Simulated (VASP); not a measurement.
# How thick must a slab of Pb(111) be?, part 3 of 7

How many layers does a slab of Pb(111) need before surface energy, work function and relaxation settle?

VASP 6.6.1; PBE; plane waves and PAW (Pb).

So far. Step 4 (Surface relaxation, layers 4): The run ended after 9 ionic steps, 0.031 eV below its first step, once the forces on the free atoms met EDIFFG = -0.01. Step 5 (The vacuum level, layers 4): The vacuum level lies 3.87 eV above the Fermi level at the upper face; both faces agree, as the slab has next to no dipole.

### Step 6. Relaxing the slab, layers 5

System of this step: Pb(111). The cell holds 5 atoms: 5 Pb. Its edges and angles: a = 3.557 Å, b = 3.557 Å, c = 26.616 Å, α = 90.0°, β = 90.0°, γ = 60.0°. It derives from Pb. 5 layers of fcc Pb, cut at this functional's lattice. Vacuum lies along c.

INCAR

```
SYSTEM = Pb
PREC = Normal
ENCUT = 320
EDIFF = 1E-06
NELM = 120
ISMEAR = 1
SIGMA = 0.15
LREAL = .FALSE.
ALGO = Fast
GGA = PE
NBANDS = 16
LORBIT = 11
LWAVE = .FALSE.
LCHARG = .FALSE.
KPAR = 4
IBRION = 2
NSW = 50
ISIF = 2
EDIFFG = -0.01
POTIM = 0.4
MAXMIX = 40
```

POSCAR

```
Pb
1.0
    3.5566619275      0.0000000000      0.0000000000
    1.7783309637      3.0801595819      0.0000000000
    0.0000000000      0.0000000000     26.6160092132
Pb
5
Direct
    0.6666666700      0.6666666700      0.2817852900
    0.0000000000      0.0000000000      0.3908926500
    0.3333333300      0.3333333300      0.5000000000
    0.6666666700      0.6666666700      0.6091073500
    0.0000000000      0.0000000000      0.7182147100
```

KPOINTS

```
Automatic mesh
0
Gamma
12 12 1
0 0 0
```

The projector-augmented-wave data sets are Pb (PBE family, release 64).

The run is started by

```
$ mpirun -np 4 vasp_std
```

Output:

```text
[banner, memory and clock lines left out]
running    4 mpi-ranks, on    1 nodes
[...]
LDA part: xc-table for (Slater+PW92), standard interpolation
 POSCAR, INCAR and KPOINTS ok, starting setup
[...]
entering main loop
       N       E                     dE             d eps       ncg     rms          rms(c)
DAV:   1     0.846982391545E+02    0.84698E+02   -0.45505E+03   608   0.604E+02
DAV:   2    -0.888562551133E+01   -0.93584E+02   -0.88855E+02   920   0.112E+02
DAV:   3    -0.172042457783E+02   -0.83186E+01   -0.82720E+01   792   0.416E+01
DAV:   4    -0.175261341412E+02   -0.32189E+00   -0.32085E+00   936   0.822E+00
[...]
RMM:  20    -0.174019552899E+02   -0.16385E-05   -0.95657E-08   245   0.124E-03    0.581E-04
RMM:  21    -0.174019565810E+02   -0.12911E-05   -0.56019E-08   236   0.116E-03    0.311E-04
RMM:  22    -0.174019567631E+02   -0.18205E-06   -0.10852E-08   217   0.103E-03
   1 F= -.17401957E+02 E0= -.17399347E+02  d E =-.174020E+02
[... from here on, the cycles between the ionic steps are left out ...]
   2 F= -.17407215E+02 E0= -.17404784E+02  d E =-.525868E-02
   3 F= -.17420165E+02 E0= -.17418219E+02  d E =-.182086E-01
   4 F= -.17431740E+02 E0= -.17430114E+02  d E =-.297833E-01
   5 F= -.17431780E+02 E0= -.17430189E+02  d E =-.298235E-01
   6 F= -.17432354E+02 E0= -.17430772E+02  d E =-.573763E-03
   7 F= -.17433989E+02 E0= -.17432463E+02  d E =-.220912E-02
   8 F= -.17436915E+02 E0= -.17435618E+02  d E =-.513437E-02
   9 F= -.17440931E+02 E0= -.17440476E+02  d E =-.915070E-02
  10 F= -.17434262E+02 E0= -.17434696E+02  d E =-.248194E-02
  11 F= -.17441505E+02 E0= -.17441383E+02  d E =-.972525E-02
  12 F= -.17441582E+02 E0= -.17441600E+02  d E =-.980208E-02
  13 F= -.17441054E+02 E0= -.17440601E+02  d E =0.528534E-03
  14 F= -.17441943E+02 E0= -.17441762E+02  d E =-.360646E-03
[...]
reached required accuracy - stopping structural energy minimisation
```

It took 32 s on 4 MPI ranks of Intel Xeon 6975P-C (Granite Rapids), shared host; peak memory 0.77 GiB.

Parts of OUTCAR (step 6):

```text
  Total        0.3714445      0.3714445      0.0163212     -0.0000000      0.0000000      0.0000000
  in kB        2.0410128      2.0410128      0.0896816     -0.0000000      0.0000000      0.0000000
  external PRESSURE =       1.3905691 kB  Pullay stress =       0.0000000 kB

 POSITION                                       TOTAL-FORCE (eV/Angst)
 -----------------------------------------------------------------------------------
      3.55666      2.05344      7.70859        -0.000000      0.000000      0.000755
      0.00000      0.00000     10.40879         0.000000     -0.000000     -0.000481
      1.77833      1.02672     13.30800         0.000000      0.000000      0.000000
      3.55666      2.05344     16.20722        -0.000000     -0.000000      0.000481
      0.00000      0.00000     18.90742         0.000000     -0.000000     -0.000755
 -----------------------------------------------------------------------------------
    total drift:                               -0.000002     -0.000001     -0.000034

  FREE ENERGIE OF THE ION-ELECTRON SYSTEM (eV)
  ---------------------------------------------------
  free  energy   TOTEN  =       -17.4419429616 eV

  energy  without entropy=      -17.4414010340  energy(sigma->0) =      -17.44176232

[... 1 part as in an earlier step ...]

[... 3 further parts left out ...]
[key lines of the parts left out:]
E-fermi :   0.9302
```

The steps of the relaxation:

```csv
step,energy less that of the first step (eV),largest force (eV/Å)
1,0.0000,0.2069
2,-0.0053,0.1865
3,-0.0182,0.1243
4,-0.0298,0.0443
5,-0.0298,0.0395
6,-0.0304,0.0381
7,-0.0320,0.0354
8,-0.0350,0.0288
9,-0.0390,0.0287
10,-0.0323,0.1163
11,-0.0395,0.0305
12,-0.0396,0.0316
13,-0.0391,0.0499
14,-0.0400,0.0008
```

The atoms that moved most (Å):

```csv
atom,dx,dy,dz,length
Pb5,0.000,0.000,-0.209,0.209
Pb1,0.000,0.000,0.209,0.209
```

The relaxed structure:

```xyz
5
Lattice="3.5567 0.0000 0.0000 1.7783 3.0802 0.0000 0.0000 0.0000 26.6160" Properties=species:S:1:pos:R:3
Pb    3.5567    2.0534    7.7086
Pb    0.0000    0.0000   10.4088
Pb    1.7783    1.0267   13.3080
Pb    3.5567    2.0534   16.2072
Pb    0.0000    0.0000   18.9074
```

The run ended after 14 ionic steps, 0.040 eV below its first step, once the forces on the free atoms met EDIFFG = -0.01.

(Continued.)

[Lines on the potential files, build, host, timing and source positions are cut from VASP's logs without a mark.]

[Logs are printed without paths, hosts, clocks, repeated set-up lines and the standing remarks that a program may print on its own settings, such as how far it seeks lower states.]

[Hosts, paths, dates, database ids (printed as entryN), source tags and the programs' standing remarks are cut or masked in the printed files.]

[Runs that stopped without an error message from VASP are left out.]

[In band tables of VASP the shares of atoms and orbitals are scaled to a sum of 1 inside the atoms' spheres.]
